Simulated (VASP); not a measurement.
# InAs: GW quasiparticle gap, part 6 of 6

Wanted: how far GW moves the Kohn-Sham levels of InAs. The cell is of the zinc-blende type, one of the forms listed for this formula. The start is a cell from a database of measured crystal structures.

VASP 6.6.1, plane waves and PAW; the level of theory is named at each step.

So far, quasiparticle gap on the mesh (eV): step 6 (evGW0) 0.717. Also gap on the k-mesh (eV): step 4 (a start with a gap) 0.542.

The database entry behind the starting cell differs from later determinations by our own check (about 0.4 % short), so it need not match the best structure at ambient conditions.

### 7. evGW (continued)

Level of this step: evGW on HSE06; plane waves and PAW (In_d_GW, As_GW) (VASP).

Parts of OUTCAR (step 7):

```text
   NELECT =      18.0000    total number of electrons

 E-fermi :   3.4079

 QP shifts <psi_nk| G(iteration)W_0 |psi_nk>: iteration 2
 k-point   1 :       0.0000    0.0000    0.0000
  band No. old QP-enery  QP-energies   sigma(KS)   T+V_ion+V_H  V^pw_x(r,r')   Z            occupation Imag(sigma)
    ...
      6      -9.4743      -9.3776     -12.0829       2.7577     -17.7634       0.6483       2.0000       0.4277
      7       2.8409       2.7750     -12.3561      15.1109     -13.1074       0.7649       2.0000      -0.2336
      8       2.8409       2.7750     -12.3561      15.1109     -13.1074       0.7649       2.0000      -0.2336
      9       2.8409       2.7750     -12.3561      15.1109     -13.1074       0.7649       2.0000      -0.2336
     10       3.5335       3.4894     -10.5509      14.0281      -7.0119       0.7837       0.0000      -0.3468
     11       7.5226       7.4541      -9.5417      16.9754      -5.2490       0.7711       0.0000      -0.3039
     12       7.5226       7.4541      -9.5417      16.9754      -5.2490       0.7711       0.0000      -0.3039
     13       7.5226       7.4541      -9.5417      16.9754      -5.2490       0.7711       0.0000      -0.3039
    ...

 k-point   2 :       0.1667    0.0000    0.0000
  band No. old QP-enery  QP-energies   sigma(KS)   T+V_ion+V_H  V^pw_x(r,r')   Z            occupation Imag(sigma)
    ...
      6      -9.1936      -9.1044     -12.2386       3.1804     -17.8011       0.6585       2.0000       0.3922
      7       0.3138       0.2528     -11.8161      12.0486     -12.9763       0.7511       2.0000      -0.2355
      8       2.4978       2.4317     -12.2056      14.6169     -13.0388       0.7644       2.0000      -0.2276
      9       2.4978       2.4317     -12.2056      14.6169     -13.0388       0.7644       2.0000      -0.2276
     10       4.8959       4.8444     -10.3895      15.2193      -6.7274       0.7793       0.0000      -0.3215
     11       7.9475       7.8753      -9.6595      17.5127      -5.2987       0.7647       0.0000      -0.2991
     12       7.9979       7.9266      -9.6377      17.5425      -5.2242       0.7662       0.0000      -0.3096
     13       7.9979       7.9266      -9.6377      17.5425      -5.2242       0.7662       0.0000      -0.3096
    ...

 QP shifts <psi_nk| G(iteration)W_0 |psi_nk>: iteration 3
 k-point   1 :       0.0000    0.0000    0.0000
  band No. old QP-enery  QP-energies   sigma(KS)   T+V_ion+V_H  V^pw_x(r,r')   Z            occupation Imag(sigma)
    ...
      6      -9.3776      -9.3621     -12.1114       2.7577     -17.7634       0.6490       2.0000       0.4106
      7       2.7750       2.7599     -12.3557      15.1109     -13.1074       0.7652       2.0000      -0.2372
      8       2.7750       2.7599     -12.3557      15.1109     -13.1074       0.7652       2.0000      -0.2372
      9       2.7750       2.7599     -12.3557      15.1109     -13.1074       0.7652       2.0000      -0.2372
     10       3.4894       3.4780     -10.5533      14.0281      -7.0119       0.7842       0.0000      -0.3493
     11       7.4541       7.4385      -9.5415      16.9754      -5.2490       0.7707       0.0000      -0.3061
     12       7.4541       7.4385      -9.5415      16.9754      -5.2490       0.7707       0.0000      -0.3061
     13       7.4541       7.4385      -9.5415      16.9754      -5.2490       0.7707       0.0000      -0.3061
    ...

 QP shifts <psi_nk| G(iteration)W_0 |psi_nk>: iteration 4
 k-point   1 :       0.0000    0.0000    0.0000
  band No. old QP-enery  QP-energies   sigma(KS)   T+V_ion+V_H  V^pw_x(r,r')   Z            occupation Imag(sigma)
    ...
      6      -9.3621      -9.3608     -12.1178       2.7577     -17.7634       0.6501       2.0000       0.4072
      7       2.7599       2.7562     -12.3559      15.1109     -13.1074       0.7653       2.0000      -0.2381
      8       2.7599       2.7562     -12.3559      15.1109     -13.1074       0.7653       2.0000      -0.2381
      9       2.7599       2.7562     -12.3559      15.1109     -13.1074       0.7653       2.0000      -0.2381
     10       3.4780       3.4754     -10.5534      14.0281      -7.0119       0.7845       0.0000      -0.3499
     11       7.4385       7.4349      -9.5415      16.9754      -5.2490       0.7707       0.0000      -0.3068
     12       7.4385       7.4349      -9.5415      16.9754      -5.2490       0.7707       0.0000      -0.3068
     13       7.4385       7.4349      -9.5415      16.9754      -5.2490       0.7707       0.0000      -0.3068
    ...

[... 16 parts as in an earlier step ...]

[... 22 further parts left out ...]
```

This step gave:

```
quasiparticle gap on the mesh                 : 0.7192 eV
smallest direct quasiparticle gap on the mesh : 0.7192 eV
```

QP gap by iteration, by row:

```
iteration  gap (eV)  direct gap (eV)
        1    0.6926           0.6926
        2    0.7144           0.7144
        3    0.7181           0.7181
        4    0.7192           0.7192
```

GW takes the gap from 0.542 to 0.719 eV. That is +2 meV against evGW0 on HSE06. Spin-orbit coupling is left out. The value holds for 304 bands, ENCUTGW = 180 eV and this mesh, and isn't shown to be converged in them. VASP warns that the automatic setting of its frequency mesh failed and advises more k points, so the value is in doubt.

### 8. QPGW0

This step: QPGW0 on HSE06; plane waves and PAW (In_d_GW, As_GW) (VASP 6.6.1).

Here the orbitals are updated too, by diagonalising a Hermitian self-energy in the bands up to NBANDSGW.

The input, INCAR:

```
SYSTEM = InAs
PREC = Accurate
ENCUT = 300
ISMEAR = 0
SIGMA = 0.01
LREAL = .FALSE.
LHFCALC = .TRUE.
AEXX = 0.25
GGA = PE
HFSCREEN = 0.2
LASPH = .TRUE.
NBANDS = 304
PRECFOCK = Fast
ALGO = QPGW0
NELMGW = 4
ENCUTGW = 180
NOMEGA = 48
NBANDSGW = 28
LWAVE = .FALSE.
LCHARG = .FALSE.
```

The input, POSCAR:

```
InAs
1.0
    0.0000000000      3.0180000000      3.0180000000
    3.0180000000      0.0000000000      3.0180000000
    3.0180000000      3.0180000000      0.0000000000
In As
1 1
Direct
    0.0000000000      0.0000000000      0.0000000000
    0.7500000000      0.7500000000      0.7500000000
```

The input, KPOINTS:

```
Automatic mesh
0
Gamma
6 6 6
0 0 0
```

PAW data sets: In_d_GW and As_GW (PBE family, release 64).

Launch:

```bash
$ mpirun -np 4 vasp_std
```

The log of the run:

```text
[banner, memory and clock lines left out]
running    4 mpi-ranks, on    1 nodes
[...]
|                                                                             |
|           W    W    AA    RRRRR   N    N  II  N    N   GGGG   !!!           |
|           W    W   A  A   R    R  NN   N  II  NN   N  G    G  !!!           |
|           W    W  A    A  R    R  N N  N  II  N N  N  G       !!!           |
|           W WW W  AAAAAA  RRRRR   N  N N  II  N  N N  G  GGG   !            |
|           WW  WW  A    A  R   R   N   NN  II  N   NN  G    G                |
|           W    W  A    A  R    R  N    N  II  N    N   GGGG   !!!           |
|                                                                             |
|     The default for ENCUTGWSOFT is different in this version of VASP.       |
|     please manually set ENCUTGWSOFT =180 in the INCAR file.                 |
|                                                                             |

 LDA part: xc-table for (Slater+PW92), standard interpolation
 found WAVECAR, reading the header
 POSCAR, INCAR and KPOINTS ok, starting setup
[...]
reading WAVECAR
 the WAVECAR file was read successfully
 initial charge from wavefunction
 available memory per node:    166.47 GB, setting MAXMEM to    170464

 The Fermi energy was updated, please check that it is located mid-gap
 values below the HOMO (VB) or above the LUMO (CB) will cause erroneous energies
 E-fermi :   3.4079

 calculate exact exchange contribution
 the WAVEDER file was read successfully
|                                                                             |
|           W    W    AA    RRRRR   N    N  II  N    N   GGGG   !!!           |
|           W    W   A  A   R    R  NN   N  II  NN   N  G    G  !!!           |
|           W    W  A    A  R    R  N N  N  II  N N  N  G       !!!           |
|           W WW W  AAAAAA  RRRRR   N  N N  II  N  N N  G  GGG   !            |
|           WW  WW  A    A  R   R   N   NN  II  N   NN  G    G                |
|           W    W  A    A  R    R  N    N  II  N    N   GGGG   !!!           |
|                                                                             |
|     Automatic setting of frequency mesh for GW failed. Frequency mesh       |
|     properly not suitable for determining QP energies. Consider             |
|     increasing number of kpoints.                                           |
|                                                                             |

energies w=
    0.000    0.000    0.248    0.000    0.495    0.000    0.741    0.000
    0.983    0.000    1.222    0.000    1.456    0.000    1.686    0.000
    1.912    0.000    2.134    0.000    2.352    0.000    2.566    0.000
    2.777    0.000    2.986    0.000    3.193    0.000    3.400    0.000
[...]
|.........|.........|.........|.........|.........|.........|.........|.........
 performed      19397000 updates of chi_q(r,r)
 total number of BLAS operations      14206.31 Gflops
NQ=   8   -0.3333    0.1667    0.0000,
|.........|.........|.........|.........|.........|.........|.........|.........
 performed      23438000 updates of chi_q(r,r)
 total number of BLAS operations      17096.49 Gflops
NQ=   9   -0.1667    0.1667    0.0000,
|.........|.........|.........|.........|.........|.........|.........|.........
 performed      26934000 updates of chi_q(r,r)
 total number of BLAS operations      19664.41 Gflops
NQ=  10    0.3333    0.3333    0.0000,
|.........|.........|.........|.........|.........|.........|.........|.........
 performed      29510000 updates of chi_q(r,r)
 total number of BLAS operations      21645.59 Gflops
NQ=  11    0.5000    0.3333    0.0000,
|.........|.........|.........|.........|.........|.........|.........|.........
 performed      33551000 updates of chi_q(r,r)
 total number of BLAS operations      24613.62 Gflops
NQ=  12   -0.3333    0.3333    0.0000,
|.........|.........|.........|.........|.........|.........|.........|.........
 performed      37047000 updates of chi_q(r,r)
 total number of BLAS operations      27014.83 Gflops
NQ=  13    0.5000    0.5000    0.0000,
|.........|.........|.........|.........|.........|.........|.........|.........
 performed      38977000 updates of chi_q(r,r)
 total number of BLAS operations      28423.07 Gflops
NQ=  14    0.5000    0.3333    0.1667,
|.........|.........|.........|.........|.........|.........|.........|.........
 performed      43528000 updates of chi_q(r,r)
 total number of BLAS operations      31810.49 Gflops
NQ=  15   -0.3333    0.3333    0.1667,
|.........|.........|.........|.........|.........|.........|.........|.........
 performed      47807000 updates of chi_q(r,r)
 total number of BLAS operations      34769.62 Gflops
NQ=  16   -0.3333    0.5000    0.1667,
|.........|.........|.........|.........|.........|.........|.........|.........
 performed      51320000 updates of chi_q(r,r)
 total number of BLAS operations      37199.03 Gflops
 resolving degeneracies of screened two electron integrals

 calculate QP shifts <psi_nk| G(iteration)W_0 |psi_nk>: iteration 1

 QP shifts <psi_nk| G(iteration)W_0 |psi_nk>: iteration 1
 NQ=           1  operations          48
 NQ=           2  operations           6
 NQ=           3  operations           6
 NQ=           4  operations          12
 NQ=           5  operations           8
 NQ=           6  operations           2
 NQ=           7  operations           2
 NQ=           8  operations           2
 NQ=           9  operations           4
 NQ=          10  operations           8
 NQ=          11  operations           2
 NQ=          12  operations           4
 NQ=          13  operations          16
 NQ=          14  operations           2
 NQ=          15  operations           2
 NQ=          16  operations           4
 allocating  12 responsefunctions rank=   312
 shmem allocating  48 responsefunctions rank=   312
 response function shared by NCSHMEM nodes    1
 Doing           12  frequencies on each core in blocks of           48
NQ=   1    0.0000    0.0000    0.0000,
|.........|.........|.........|.........|.........|.........|.........|.........
 performed       1419000 updates of chi_q(r,r)
 total number of BLAS operations       1070.17 Gflops
NQ=   2    0.1667    0.0000    0.0000,
```

The job ended after 47 min (4 MPI ranks of AMD EPYC 7R43, shared host).

The run was cut off at its time limit.

More ranks or a longer limit would be the way on.

### 9. Summary

This step: GW series: evGW0 on HSE06, evGW on HSE06; plane waves and PAW (VASP 6.6.1).

Derived from the runs above.

Cost is wall time times ranks on a shared host, with the step that makes the empty bands. GW runs:

```
         level  bands  ENCUTGW (eV)  NOMEGA  k mesh  starting gap (eV)  quasiparticle gap (eV)  direct gap (eV)  cost (core minutes)
evGW0 on HSE06    304           180      48   6x6x6             0.5421                  0.7167           0.7167                346.2
 evGW on HSE06    304           180      48   6x6x6             0.5421                  0.7192           0.7192                422.7
```

### 10. Results

```yaml
evgw0_on_hse06_304_bands_encutgw_180_ev_nomega_48_mesh_6x6x6: 0.542 → 0.717 eV
evgw_on_hse06_304_bands_encutgw_180_ev_nomega_48_mesh_6x6x6: 0.542 → 0.719 eV
```

evGW0 gives a quasiparticle gap of 0.717 eV on the mesh, 0.17 eV over the HSE06 gap on the same mesh. On this mesh the starting valence top lies at Γ and the conduction bottom at Γ, so the starting gap is direct. Over the final values of the levels run here the gap spans 0.717 to 0.719 eV. In evGW0 the first pass, which is the one-shot result, gives 0.693 eV and pass 4 gives 0.717 eV; the last pass changed the gap by +1 meV, so the loop is converged. In evGW the first pass, which is the one-shot result, gives 0.693 eV and pass 4 gives 0.719 eV; the last pass changed the gap by +1 meV, so the loop is converged. Bands, response cutoff and mesh weren't tested for convergence, and band edges off the mesh aren't seen. The QPGW0 run ended without a result (timeout). The orbitals give an independent-particle dielectric component as large as 41 on this mesh, so the screening is unlikely to be converged. In In_d_GW the d shell is in the valence without all the semicore s and p states of the same shell; those stay frozen in the core, and how far that moves the GW gap wasn't tested here. Spin-orbit coupling is left out; with In and As in the cell it can split or shift band edges, by an amount that depends on which atoms form them and isn't tested here. The given cell is kept, although it stands at +4.2 GPa at PBE and ENCUT = 300 eV, which holds the mismatch of the given cell with this functional and any basis-set error. VASP warned that the automatic setting of its frequency mesh failed, and advised more k points, in all GW runs. Those values are in doubt. Not tabulated here, as repeats of values shown or as unfit to read for their mesh, reference level or band range: eps2 curves (empty bands); eps1 curves and static values (empty bands).

### Does the coarse frequency grid matter?

One thing was left open. The log of the run of evGW on HSE06 for InAs with 304 bands and a gap of 0.719 eV says:

```text
 -----------------------------------------------------------------------------
|                                                                             |
|           W    W    AA    RRRRR   N    N  II  N    N   GGGG   !!!           |
|           W    W   A  A   R    R  NN   N  II  NN   N  G    G  !!!           |
|           W    W  A    A  R    R  N N  N  II  N N  N  G       !!!           |
|           W WW W  AAAAAA  RRRRR   N  N N  II  N  N N  G  GGG   !            |
|           WW  WW  A    A  R   R   N   NN  II  N   NN  G    G                |
|           W    W  A    A  R    R  N    N  II  N    N   GGGG   !!!           |
|                                                                             |
|     Automatic setting of frequency mesh for GW failed. Frequency mesh       |
|     properly not suitable for determining QP energies. Consider             |
|     increasing number of kpoints.                                           |
|                                                                             |
 -----------------------------------------------------------------------------
```

NOMEGA = 48 has to cover frequencies up to 205 eV, and near 10 eV its points are 0.76 eV apart. Its first step, 0.25 eV, is too large beside a starting gap of 0.54 eV. The warning suggests more k points, but the grid itself can be refined on the same mesh. A coarse grid also brings a wide broadening, because the default CSHIFT goes as OMEGAMAX/NOMEGA, and that shifts the quasiparticle levels.

The cure is more frequencies, with the end of the grid's dense part (OMEGAMAX) set by hand. CSHIFT is fixed as well, or the broadening would change with every grid. After a fresh ground state and empty bands, the GW step runs with these changes:

```diff
-NOMEGA = 48
+NOMEGA = 384
+MAXMEM = 1400
+OMEGAMAX = 30
+CSHIFT = 0.2
```

MAXMEM only caps each rank's memory. Started by `mpirun -np 19 vasp_std`, it gives these band edges in OUTCAR:

```text
 k-point   1 :       0.0000    0.0000    0.0000
  band No. old QP-enery  QP-energies   sigma(KS)   T+V_ion+V_H  V^pw_x(r,r')   Z            occupation Imag(sigma)
    ...
      9       2.8471       2.8436     -12.2684      15.1109     -13.1074       0.7605       2.0000       0.0127
     10       3.5558       3.5527     -10.4764      14.0281      -7.0119       0.7746       0.0000      -0.0606
```

The series that tests it:

| run | NOMEGA | OMEGAMAX (eV) | CSHIFT (eV) | spacing near 10 eV (eV) | grid warning | gap (eV) | wall time |
| --- | --- | --- | --- | --- | --- | --- | --- |
| first run | 48 | default | default | 0.76 | yes | 0.719 | 81 min |
| the same again | 48 | default | default | 0.76 | yes | 0.718 | 20 min |
| test | 192 | 30 | 0.4 | 0.19 | no | 0.743 | 17 min |
| test | 192 | 30 | 0.2 | 0.19 | no | 0.709 | 18 min |
| rerun | 384 | 30 | 0.2 | 0.15 | no | 0.709 | 22 min |
| test | 384 | 30 | 0.1 | 0.15 | no | 0.697 | 22 min |

Doubling the grid from 192 to 384 points moves the gap by under 1 meV, and the warning is gone. Halving the broadening from 0.4 to 0.2 eV moves it by 34 meV, and halving it again by 12 meV. The rerun is thus converged in the frequency integration to about 0.03 eV. The first run was on 4 MPI ranks of AMD EPYC 7R43 (Zen 3), shared host. The new runs used another build of VASP 6.6.1, on 19 MPI ranks of AMD EPYC (Zen 5) in a virtual machine, shared host.

Both GW runs, repeated in this way:

| run | first gap (eV) | rerun (eV) | change (eV) | NOMEGA | last doubling (eV) | wall time, on various hosts |
| --- | --- | --- | --- | --- | --- | --- |
| evGW0 on HSE06 | 0.717 | 0.709 | -0.008 | 48 → 384 | 0.000 | 62 min (4 ranks) → 35 min (19 ranks) |
| evGW on HSE06 | 0.719 | 0.709 | -0.010 | 48 → 384 | 0.000 | 81 min (4 ranks) → 22 min (19 ranks) |

The largest change is 0.010 eV, so the coarse grid happened to matter little for the gaps themselves, which only the reruns could show. Differences between these gaps change by up to 0.002 eV. The reruns keep the bands, response cutoff and k mesh of the first, so they say nothing about convergence in those.

[Lines on the potential files, build, host, timing and source positions are cut from VASP's logs without a mark.]

[Logs are printed without paths, hosts, clocks, repeated set-up lines and the standing remarks that a program may print on its own settings, such as how far it seeks lower states.]

[Hosts, paths, dates, database ids (printed as entryN), source tags and the programs' standing remarks are cut or masked in the printed files.]

[Pressures printed for these runs are not shown converged in the cutoff: they can be off by several GPa and have the wrong sign.]

[In band tables of VASP the shares of atoms and orbitals are scaled to a sum of 1 inside the atoms' spheres.]
